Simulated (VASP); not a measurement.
# Al8N in VASP: notebook

Runs on Al8N. Level: PBE. Tasks: relaxation of the atoms.

All numbers are computed with VASP 6.6.1; they aren't measurements. Logs are shortened: lines on timing, memory, paths and dates and some standing lists are left out, and cuts for length are marked.

**1. The cell of the first run**

The cell holds a slab with vacuum, 9 atoms: a = 2.854 Å, b = 2.854 Å, c = 31.975 Å, α = 90.00°, β = 90.00°, γ = 120.00°.

**2. Relaxation of the atoms, PBE**

INCAR reads:

```
SYSTEM = Al8N
PREC = Accurate
ENCUT = 520
EDIFF = 1E-6
ISMEAR = 0
SIGMA = 0.1
LREAL = .False.
LASPH = .True.
NELM = 60
ALGO = Fast
ISIF = 2
LWAVE = .False.
LCHARG = .False.
LDIPOL = .True.
IDIPOL = 3
DIPOL = 0.5 0.5 0.417
GGA = PE
IBRION = 2
NSW = 36
EDIFFG = -0.025
```

KPOINTS reads:

```
Automatic mesh
0
Gamma
  9 9 1
  0 0 0
```

POSCAR reads:

```
Al8N
1.0
    2.8535431553      0.0000000000      0.0000000000
   -1.4267715776      2.4712408633      0.0000000000
    0.0000000000      0.0000000000     31.9749291745
Al N
8 1
Selective dynamics
Direct
    0.3333333333      0.6666666667      0.1250980097  F F F
    0.0000000000      0.0000000000      0.1984481219  F F F
    0.6666666667      0.3333333333      0.2717982342  F F F
    0.0000000000      0.0000000000      0.3451483464  F F F
    0.3333333333      0.6666666667      0.4179223923  F F F
    0.0000000000      0.0000000000      0.4916598226  F F F
    0.6666666667      0.3333333333      0.5654146322  F F F
    0.0000000000      0.0000000000      0.6403432221  F F F
    0.0000000000      0.1666666667      0.6965517934  F F T
```

Potentials or basis: VASP PAW PBE potentials, release 64 (Al, N).

Launch:

```sh
$ cat potpaw_PBE.64/Al/POTCAR potpaw_PBE.64/N/POTCAR > POTCAR
$ mpirun -np 1 vasp_std > vasp.out
```

OUTCAR:

```text
SYSTEM = Al8N
   PREC = Accurate
   ENCUT = 520
   EDIFF = 1E-6
   ISMEAR = 0
   LREAL = .False.
   LASPH = .True.
   NELM = 60
   ISIF = 2
   GGA = PE
   IBRION = 2
   NSW = 36
   EDIFFG = -0.025

 ion  position               nearest neighbor table
   1  0.333  0.667  0.125-   2 2.87   2 2.87   2 2.87
   2  0.000  0.000  0.198-   1 2.87   1 2.87   1 2.87   3 2.87   3 2.87   3 2.87
   3  0.667  0.333  0.272-   4 2.87   4 2.87   4 2.87   2 2.87   2 2.87   2 2.87
   4  0.000  0.000  0.345-   5 2.85   5 2.85   5 2.85   3 2.87   3 2.87   3 2.87
   5  0.333  0.667  0.418-   4 2.85   4 2.85   4 2.85   6 2.88   6 2.88   6 2.88
   6  0.000  0.000  0.492-   5 2.88   5 2.88   5 2.88   7 2.88   7 2.88   7 2.88
   7  0.667  0.333  0.565-   6 2.88   6 2.88   6 2.88   8 2.91   8 2.91   8 2.91
   8  0.000  0.000  0.640-   9 1.86   7 2.91   7 2.91   7 2.91
   9  0.000  0.167  0.697-   8 1.86

  LATTYP: Found a hexagonal cell.
 ALAT       =     2.8535431553
 C/A-ratio  =    11.2053427736

  Lattice vectors:

 A1 = (   2.8535431553,   0.0000000000,   0.0000000000)
 A2 = (  -1.4267715776,   2.4712408633,   0.0000000000)
 A3 = (   0.0000000000,   0.0000000000,  31.9749291745)

Analysis of symmetry for initial positions (statically):
=====================================================================
 Subroutine PRICEL returns:
 Original cell was already a primitive cell.

 Routine SETGRP: Setting up the symmetry group for a
 hexagonal supercell.

 Subroutine GETGRP returns: Found  1 space group operations
 (whereof  1 operations were pure point group operations)
 out of a pool of 24 trial point group operations.

The static configuration has the point symmetry C_1 .

Analysis of symmetry for dynamics (positions and initial velocities):
=====================================================================
 Subroutine PRICEL returns:
 Original cell was already a primitive cell.

 Routine SETGRP: Setting up the symmetry group for a
 hexagonal supercell.

 Subroutine GETGRP returns: Found  1 space group operations
 (whereof  1 operations were pure point group operations)
 out of a pool of 24 trial point group operations.

The dynamic configuration has the point symmetry C_1 .

Analysis of constrained symmetry for selective dynamics:
=====================================================================
 Subroutine PRICEL returns:
[... 138 lines left out ...]
   ISMEAR =     0;   SIGMA  =   0.10  broadening in eV -4-tet -1-fermi 0-gaus
   EFERMI_NEDOS =   21; number of points for ismear=-14 and -15
   IALGO  =     68    algorithm
   IMIX   =      4    mixing-type and parameters
     AMIX     =   0.40;   BMIX     =  1.00
     AMIX_MAG =   1.60;   BMIX_MAG =  1.00
  volume/ion in A,a.u.               =      25.05       169.07
  Fermi-wavevector in a.u.,A,eV,Ry     =   0.826363  1.561601  9.291101  0.682877
  Thomas-Fermi vector in A             =   1.938382
   LORBIT       =      0    0 simple, 1 ext, 2 COOP (PROOUT), +10 PAW based schemes
   GGA     = PE    functional components
   LHFCALC =     F    Hartree Fock is set to
   AEXX    =    0.0000 exact exchange contribution
   IVDW    =     0    specifies the selected vdW correction
   LEPSILON=     F    determine dielectric tensor
   LRPA    =     F    only Hartree local field effects (RPA)
 conjugate gradient relaxation of ions
 non-spin polarized calculation
 RMM-DIIS sequential band-by-band and
 Gauss-broadening in eV      SIGMA  =   0.10
  energy-cutoff  :      520.00
  volume of cell :      225.48
 maximum number of plane-waves:      6109
 NGX is ok and might be reduce to    24
   NGX = 11   NGY = 11   NGZ =119

 dipolmoment           0.000000      0.000000     -0.068731 electrons x Angstroem

--------------------------------------- Ionic step        1  -------------------------------------------

 number of electron      29.0000000 magnetization

 Free energy of the ion-electron system (eV)
  ---------------------------------------------------
  ext. energy  EPLUGINS =         0.00000000
  ---------------------------------------------------
  free energy    TOTEN  =       -34.02889004 eV

  energy without entropy =      -33.99776710  energy(sigma->0) =      -34.01332857

------------------------ aborting loop because EDIFF is reached ----------------------------------------

  FORCE on cell =-STRESS in cart. coord.  units (eV):
  Direction    XX          YY          ZZ          XY          YZ          ZX
  --------------------------------------------------------------------------------------
  -------------------------------------------------------------------------------------
  Total       -2.1038310     -2.1605584     -1.0182713     -0.0507787      0.6236532     -0.2885182
  in kB      -14.9490064    -15.3520892     -7.2354407     -0.3608137      4.4314373     -2.0500980
  external PRESSURE =     -12.5121787 kB  Pullay stress =       0.0000000 kB
[... 73 lines left out ...]
--------------------------------------- Ionic step        3  -------------------------------------------

 number of electron      29.0000000 magnetization

 dipolmoment           0.000000      0.000000      0.171148 electrons x Angstroem

 Free energy of the ion-electron system (eV)
  ---------------------------------------------------
  ext. energy  EPLUGINS =         0.00000000
  ---------------------------------------------------
  free energy    TOTEN  =       -34.04290462 eV

  energy without entropy =      -34.01053507  energy(sigma->0) =      -34.02671984

 E-fermi :   2.3454     XC(G=0):  -6.9580

 val. band max:        2.3436835853   @ k =   0.0000   0.2222   0.0000
 cond. band min:       2.3467359824   @ k =  -0.2222   0.2222   0.0000
 fundamental gap:      0.0030523972
 Fermi energy:         2.3453927446

 k-point     1 :       0.0000    0.0000    0.0000
  band No.  band energies     occupation
      1     -11.6327      2.00000
      2      -8.6703      2.00000
      3      -8.3447      2.00000
      4      -7.8556      2.00000
      5      -7.1221      2.00000
      6      -6.2698      2.00000
[... 505 lines left out ...]
      6      -2.5968      2.00000
[... 11 lines left out ...]
     18       3.0140      0.00000
     19       3.6469      0.00000

 [... further k-points ...]

------------------------ aborting loop because EDIFF is reached ----------------------------------------

 vacuum level on the upper side and lower side of the slab       (xc-potential included)         1.994        -2.338

  FORCE on cell =-STRESS in cart. coord.  units (eV):
  Direction    XX          YY          ZZ          XY          YZ          ZX
  --------------------------------------------------------------------------------------
  -------------------------------------------------------------------------------------
  Total       -1.8930688     -1.9047850     -0.0508330     -0.0767189      0.9343207     -0.4720024
  in kB      -13.4514121    -13.5346625     -0.3611997     -0.5451344      6.6389199     -3.3538660
  external PRESSURE =      -9.1157581 kB  Pullay stress =       0.0000000 kB
[... 24 lines left out ...]
  FREE ENERGIE OF THE ION-ELECTRON SYSTEM (eV)
  ---------------------------------------------------
  free  energy   TOTEN  =       -34.0429046212 eV

  energy  without entropy=      -34.0105350652  energy(sigma->0) =      -34.02671984

 reached required accuracy - stopping structural energy minimisation

 vacuum level on the upper side and lower side of the slab        10.644         6.237
```

OSZICAR:

```text
N       E                     dE             d eps       ncg     rms          rms(c)
DAV:   1     0.966474393116E+02    0.96647E+02   -0.10134E+04  1558   0.116E+03
DAV:   2    -0.210955382199E+02   -0.11774E+03   -0.11338E+03  2101   0.181E+02
[... 81 lines left out ...]
RMM:  13    -0.340428973890E+02   -0.12234E-04   -0.12705E-04  1045   0.698E-03    0.110E-02
RMM:  14    -0.340428998988E+02   -0.25098E-05   -0.32482E-05   993   0.491E-03    0.106E-02
RMM:  15    -0.340429023156E+02   -0.24168E-05   -0.35171E-05   993   0.423E-03    0.686E-03
RMM:  16    -0.340429030672E+02   -0.75164E-06   -0.10434E-05  1020   0.431E-03    0.148E-03
RMM:  17    -0.340429042053E+02   -0.11381E-05   -0.11762E-05   819   0.291E-03    0.657E-04
RMM:  18    -0.340429046212E+02   -0.41596E-06   -0.42332E-06   510   0.204E-03
   3 F= -.34042905E+02 E0= -.34026720E+02  d E =-.140146E-01
```

CONTCAR:

```text
Al8N
   1.00000000000000
     2.8535431553000001    0.0000000000000000    0.0000000000000000
    -1.4267715776000001    2.4712408632999998    0.0000000000000000
     0.0000000000000000    0.0000000000000000   31.9749291745000015
  Al              N
     8     1
Selective dynamics
Direct
     0.3333333332999970    0.6666666667000030    0.1250980096999967   F   F   F
     0.0000000000000000    0.0000000000000000    0.1984481219000003   F   F   F
     0.6666666667000030    0.3333333332999970    0.2717982341999985   F   F   F
     0.0000000000000000    0.0000000000000000    0.3451483464000020   F   F   F
     0.3333333332999970    0.6666666667000030    0.4179223922999995   F   F   F
     0.0000000000000000    0.0000000000000000    0.4916598225999991   F   F   F
     0.6666666667000030    0.3333333332999970    0.5654146322000031   F   F   F
     0.0000000000000000    0.0000000000000000    0.6403432221000003   F   F   F
     0.0000000000000000    0.1666666667000030    0.6951792353255366   F   F   T

  0.00000000E+00  0.00000000E+00  0.00000000E+00
  0.00000000E+00  0.00000000E+00  0.00000000E+00
  0.00000000E+00  0.00000000E+00  0.00000000E+00
  0.00000000E+00  0.00000000E+00  0.00000000E+00
  0.00000000E+00  0.00000000E+00  0.00000000E+00
  0.00000000E+00  0.00000000E+00  0.00000000E+00
  0.00000000E+00  0.00000000E+00  0.00000000E+00
  0.00000000E+00  0.00000000E+00  0.00000000E+00
  0.00000000E+00  0.00000000E+00  0.00000000E+00
```

Wall time 32 min (1 thread of Oxide Virtual Turin-like, shared host); peak memory 0.43 GiB.

What came out:

```yaml
Free_energy: -34.0429 eV
Energy_gained_by_relaxing: 1.6 meV/atom
Ionic_steps: 3
```

Step by step:
| step | energy change (eV) | largest force on free atoms (eV/Å) | pressure (GPa) |
| --- | --- | --- | --- |
| 1 | 0.0000 | 0.6103 | -1.25 |
| 2 | -0.0124 | 0.2190 | -1.03 |
| 3 | -0.0140 | 0.0035 | -0.91 |

Final structure:
```cif
data_structure
_symmetry_space_group_name_H-M 'P 1'
_symmetry_Int_Tables_number 1
_cell_length_a 2.8535
_cell_length_b 2.8535
_cell_length_c 31.9749
_cell_angle_alpha 90.000
_cell_angle_beta 90.000
_cell_angle_gamma 120.000
_cell_volume 225.48
loop_
_atom_site_label
_atom_site_type_symbol
_atom_site_fract_x
_atom_site_fract_y
_atom_site_fract_z
_atom_site_occupancy
Al1 Al 0.33333 0.66667 0.12510 1
Al2 Al 0.00000 0.00000 0.19845 1
Al3 Al 0.66667 0.33333 0.27180 1
Al4 Al 0.00000 0.00000 0.34515 1
Al5 Al 0.33333 0.66667 0.41792 1
Al6 Al 0.00000 0.00000 0.49166 1
Al7 Al 0.66667 0.33333 0.56541 1
Al8 Al 0.00000 0.00000 0.64034 1
N1 N 0.00000 0.16667 0.69518 1
```

Caveat: the highest band isn't always empty, so the run may have too few bands.

**3. Relaxation of the atoms, PBE**

INCAR reads:

```
PREC = Accurate ; ENCUT = 520
EDIFF = 1E-7 ; ISMEAR = 0
SIGMA = 0.1 ; LREAL = F
LASPH = T ; NELM = 80
ALGO = Fast ; ISIF = 2
LWAVE = F ; LCHARG = F
LDIPOL = T ; IDIPOL = 3
DIPOL = 0.5 0.5 0.415 ; GGA = PE
IBRION = 2 ; NSW = 36
EDIFFG = -0.025
```

KPOINTS reads:

```
Automatic mesh
0
Gamma
  9 9 1
```

POSCAR, as its differences from that of step 2:

```diff
@@ -17,2 +17,2 @@
     0.0000000000      0.0000000000      0.6403432221  F F F
-    0.0000000000      0.1666666667      0.6965517934  F F T
+    0.5000000000      0.3333333333      0.6792508783  F F T
```

Potentials or basis: VASP PAW PBE potentials, release 64 (Al, N).

Launch:

```sh
$ cat potpaw_PBE.64/Al/POTCAR potpaw_PBE.64/N/POTCAR > POTCAR
$ mpirun -np 1 vasp_std > vasp.out
```

Wall time 47 min (1 thread of Oxide Virtual Turin-like, shared host); peak memory 0.43 GiB.

The run converged. Its results:

```yaml
Free_energy: -35.8476 eV
Energy_gained_by_relaxing: 20.6 meV/atom
Ionic_steps: 4
```

The path:
```csv
step,energy change (eV),largest force on free atoms (eV/Å),pressure (GPa)
1,0.0000,1.8190,-0.27
2,-0.1288,1.0878,0.45
3,-0.1855,0.0490,1.48
4,-0.1856,0.0066,1.43
```

Final structure:
```yaml
crystal:
  lattice:
    - [2.85354, 0.00000, 0.00000]
    - [-1.42677, 2.47124, 0.00000]
    - [0.00000, 0.00000, 31.97493]
  atoms:
    - { symbol: Al, position: [0.33333, 0.66667, 0.12510] }
    - { symbol: Al, position: [0.00000, 0.00000, 0.19845] }
    - { symbol: Al, position: [0.66667, 0.33333, 0.27180] }
    - { symbol: Al, position: [0.00000, 0.00000, 0.34515] }
    - { symbol: Al, position: [0.33333, 0.66667, 0.41792] }
    - { symbol: Al, position: [0.00000, 0.00000, 0.49166] }
    - { symbol: Al, position: [0.66667, 0.33333, 0.56541] }
    - { symbol: Al, position: [0.00000, 0.00000, 0.64034] }
    - { symbol: N, position: [0.50000, 0.33333, 0.67341] }
```

Levels at points of the mesh, in eV from the Fermi level:
```tsv
k point	band 11	band 12	band 13	band 14	band 15	band 16	band 17	band 18
(0.00, 0.00, 0.00)	-1.91	-0.47	0.19	1.03	1.27	2.82	4.03	5.17
```

Caveat: the highest band isn't always empty, so the run may have too few bands.

Refining the calculation:

There is a warning in the output of the VASP runs behind these results:

```
Your highest band is occupied at some k-points! Unless you are
performing a calculation for an insulator or semiconductor, without
unoccupied bands, you have included TOO FEW BANDS!! Please increase
the parameter NBANDS in file INCAR to ensure that the highest band
is unoccupied at all k-points. It is always recommended to include
a few unoccupied bands to accelerate the convergence of
molecular-dynamics runs (even for insulators or semiconductors),
since the presence of unoccupied bands improves wavefunction
prediction and helps to suppress 'band-crossings'.
```

With so few bands the highest one wasn't always empty. A run without an empty band can't tell whether further states should be occupied, and if they should, its results are off.

The runs in the next table were repeated with the change shown and all else as before. The warning no longer appears.

| run | change | quantity | first run | second run |
| --- | --- | --- | --- | --- |
| Al8N, PBE, 9×9×1 mesh, EDIFF 1e-06, DIPOL 0.5 0.5 0.417 | NBANDS default → 27 | energy per atom, σ → 0 (eV) | -3.7807 | -3.7817 |
| Al8N, PBE, 9×9×1 mesh, EDIFF 1e-07, DIPOL 0.5 0.5 0.415 | NBANDS default → 27 | pressure (GPa) | 1.43 | 1.43 |

The values in the table hardly move, which could only be known by checking.

All runs used VASP 6.6.1, the later ones in a build with local bug fixes. The second runs took 17 min to 18 min each on one core of an Intel Xeon, on a shared host.
